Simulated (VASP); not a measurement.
Wanted: the native input for a VASP 6.6.1 run.

```yaml
Task: relaxation of cell and atoms
Functional: PBE0
Potentials_or_basis: VASP PAW PBE potentials, release 64 (Sb, In_d)
Cutoff: 600 eV
k_mesh: 4 × 4 × 4
Occupations: fermi-dirac, width 0.05 eV
Spin: no spin polarisation
Dipole_correction: no
Grid_for_exact_exchange_PRECFOCK: Normal
Further_INCAR_settings: ALGO = Normal; EDIFF = 1e-06; IBRION = 2; EDIFFG = -0.01; NSW = 60; ISIF = 3
Share_of_exact_exchange: 0.25
```

Crystal: InSb3.

```
Sb In
1.0
     0.00000    3.79455    3.79455
     3.79455    0.00000    3.79455
     3.79455    3.79455    0.00000
Sb In
3 1
Direct
  0.50000 0.50000 0.50000
  0.75000 0.75000 0.75000
  0.25000 0.25000 0.25000
  0.00000 0.00000 0.00000
```

One way to write it, as run:

POSCAR

```
InSb3
1.0
    0.0000000000      3.7945550000      3.7945550000
    3.7945550000      0.0000000000      3.7945550000
    3.7945550000      3.7945550000      0.0000000000
Sb In
3 1
Direct
    0.5000000000      0.5000000000      0.5000000000
    0.7500000000      0.7500000000      0.7500000000
    0.2500000000      0.2500000000      0.2500000000
    0.0000000000      0.0000000000      0.0000000000
```

INCAR.step1

```
  ALGO = Normal
  EDIFF = 1E-5
  ENCUT = 600
  GGA = PE
  ISMEAR = -1
  LASPH = True
  LCHARG = False
  LREAL = False
  LWAVE = True
  NBANDS = 22
  NELM = 60
  PREC = Accurate
  SIGMA = 0.05
```

INCAR.step2

```
  AEXX = 0.25
  ALGO = Normal
  EDIFF = 1E-6
  EDIFFG = -0.01
  ENCUT = 600
  GGA = PE
  IBRION = 2
  ISIF = 3
  ISMEAR = -1
  ISTART = 1
  LASPH = True
  LCHARG = False
  LHFCALC = True
  LREAL = False
  LWAVE = False
  NELM = 60
  NSW = 60
  PREC = Accurate
  PRECFOCK = Normal
  SIGMA = 0.05
```

KPOINTS

```
k-points
0
Gamma
  4 4 4
```

Potentials or basis: VASP PAW PBE potentials, release 64 (Sb, In_d).

Run with:

```bash
$ cat potpaw_PBE.64/Sb/POTCAR potpaw_PBE.64/In_d/POTCAR > POTCAR
$ cp INCAR.step1 INCAR
$ mpirun -np 1 vasp_std > vasp.out
$ cp INCAR.step2 INCAR
$ mpirun -np 1 vasp_std > vasp.out
```

Results of the run:

```json
{"Relaxed volume": "25.16 Å³/atom", "Relaxed cell": "a = 5.221 Å, b = 5.221 Å, c = 5.221 Å, α = 60.00°, β = 60.00°, γ = 60.00°", "Space group after relaxing (to 0.1 Å)": "Fm-3m (No. 225)", "Energy gained by relaxing": "38.5 meV/atom", "Ionic steps": "4", "Pressure after relaxing": "-0.1 GPa"}
```

Caveat: the highest band isn't always empty, so the run may have too few bands; the PAW data sets were made with another functional, which shifts forces and pressure a little.

Run time: 2.7 h on 1 thread of Intel(R) Xeon(R) 6975P-C (Granite Rapids), on a shared host, peak memory 0.41 GiB.

Follow-up:

The output of the VASP run above holds a warning:

```
Your highest band is occupied at some k-points! Unless you are
performing a calculation for an insulator or semiconductor, without
unoccupied bands, you have included TOO FEW BANDS!! Please increase
the parameter NBANDS in file INCAR to ensure that the highest band
is unoccupied at all k-points. It is always recommended to include
a few unoccupied bands to accelerate the convergence of
molecular-dynamics runs (even for insulators or semiconductors),
since the presence of unoccupied bands improves wavefunction
prediction and helps to suppress 'band-crossings'.
```

With 18 bands the highest one wasn't always empty. A run without an empty band can't tell whether further states should be occupied, and if they should, its results are off.

The run was repeated with this line in the INCAR, and nothing else changed:

```
NBANDS = 26
```

The warning no longer appears.

|  | first run | second run |
| --- | --- | --- |
| relaxed volume per atom (Å³) | 25.16 | 25.16 |
| relaxed length of the first cell vector (Å) | 5.221 | 5.221 |

Here the values hardly move, which could only be known by checking.

Both runs used VASP 6.6.1, the later one in a build with local bug fixes. The second took 8.5 h on one core of an Intel Xeon Platinum 8375C, on a shared host.
